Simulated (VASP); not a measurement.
Si5Ge:

```
Si Ge
1.0
     2.85921    0.00000    0.00000
    -1.42960    2.47615    0.00000
     0.00000    0.00000   13.52446
Si Ge
5 1
Cartesian
  1.4296 0.8254 8.8187
  0.0000 1.6508 10.7927
  1.4296 0.8254 2.7317
  0.0000 1.6508 4.7057
  0.0000 0.0000 6.7622
  0.0000 0.0000 0.0000
```

```yaml
Program: VASP 6.6.1
Task: relaxation of cell and atoms
Functional: PBE
Potentials_or_basis: VASP PAW PBE potentials, release 64 (Si, Ge_d)
Cutoff: 600 eV
k_mesh: 18 × 18 × 4
Occupations: gaussian, width 0.1 eV
Spin: no spin polarisation
```

At the start: pressure -0.2 GPa; volume 15.96 Å³/atom.

Problem. How do energy, volume and symmetry change on relaxing?

Solution. Over 13 steps the energy falls by 15.7 meV/atom and the volume is 15.60 Å³/atom (-2.3 %); space group P-3m1 (No. 164, to 0.1 Å) before and after.

Step by step:
```csv
step,energy change (eV),largest force (eV/Å),pressure (GPa),volume (Å³)
1,0.0000,0.4710,-0.16,95.75
2,-0.0270,0.3667,-0.30,95.52
3,-0.0543,0.2309,-0.34,94.95
4,-0.0654,0.2126,0.08,94.17
5,-0.0767,0.1666,1.44,91.97
6,-0.0823,0.1426,1.23,92.20
7,-0.0893,0.1022,0.67,92.65
8,-0.0889,0.1234,-0.33,93.55
9,-0.0914,0.0755,0.16,93.09
10,-0.0925,0.0620,0.07,93.19
11,-0.0937,0.0380,0.00,93.36
12,-0.0942,0.0157,-0.07,93.69
13,-0.0943,0.0024,-0.08,93.59
```

Final structure:
```cif
data_structure
_symmetry_space_group_name_H-M 'P 1'
_symmetry_Int_Tables_number 1
_cell_length_a 2.8650
_cell_length_b 2.8650
_cell_length_c 13.1662
_cell_angle_alpha 90.000
_cell_angle_beta 90.000
_cell_angle_gamma 120.000
_cell_volume 93.59
loop_
_atom_site_label
_atom_site_type_symbol
_atom_site_fract_x
_atom_site_fract_y
_atom_site_fract_z
_atom_site_occupancy
Si1 Si 0.66667 0.33333 0.65586 1
Si2 Si 0.33333 0.66667 0.81241 1
Si3 Si 0.66667 0.33333 0.18759 1
Si4 Si 0.33333 0.66667 0.34414 1
Si5 Si 0.00000 0.00000 0.50000 1
Ge1 Ge 0.00000 0.00000 0.00000 1
```

Caveat: the highest band isn't always empty, so the run may have too few bands.

The PBE cell relaxation behind this (6 atoms in its input) took 66 min (wall time) on one MPI rank of AMD EPYC 7R13. Command: `mpirun -np 1 vasp_std > vasp.out`. The host was shared with other jobs, which can slow a run.

A second look at the settings:

The output of the VASP run above holds a warning:

```
Your highest band is occupied at some k-points! Unless you are
performing a calculation for an insulator or semiconductor, without
unoccupied bands, you have included TOO FEW BANDS!! Please increase
the parameter NBANDS in file INCAR to ensure that the highest band
is unoccupied at all k-points. It is always recommended to include
a few unoccupied bands to accelerate the convergence of
molecular-dynamics runs (even for insulators or semiconductors),
since the presence of unoccupied bands improves wavefunction
prediction and helps to suppress 'band-crossings'.
```

With 21 bands the highest one wasn't always empty. A run without an empty band can't tell whether further states should be occupied, and if they should, its results are off.

So the calculation was run again with this line in the INCAR, and nothing else changed:

```
NBANDS = 30
```

The warning no longer appears.

|  | first run | second run |
| --- | --- | --- |
| relaxed volume per atom (Å³) | 15.60 | 15.57 |
| relaxed length of the first cell vector (Å) | 2.865 | 2.862 |
| relaxed length of the third cell vector (Å) | 13.166 | 13.170 |

Here the values hardly move, which could only be known by checking.

Both runs used VASP 6.6.1, the later one in a build with local bug fixes. The second took 26 min on one core of an Intel Xeon 6975P-C, on a shared host.
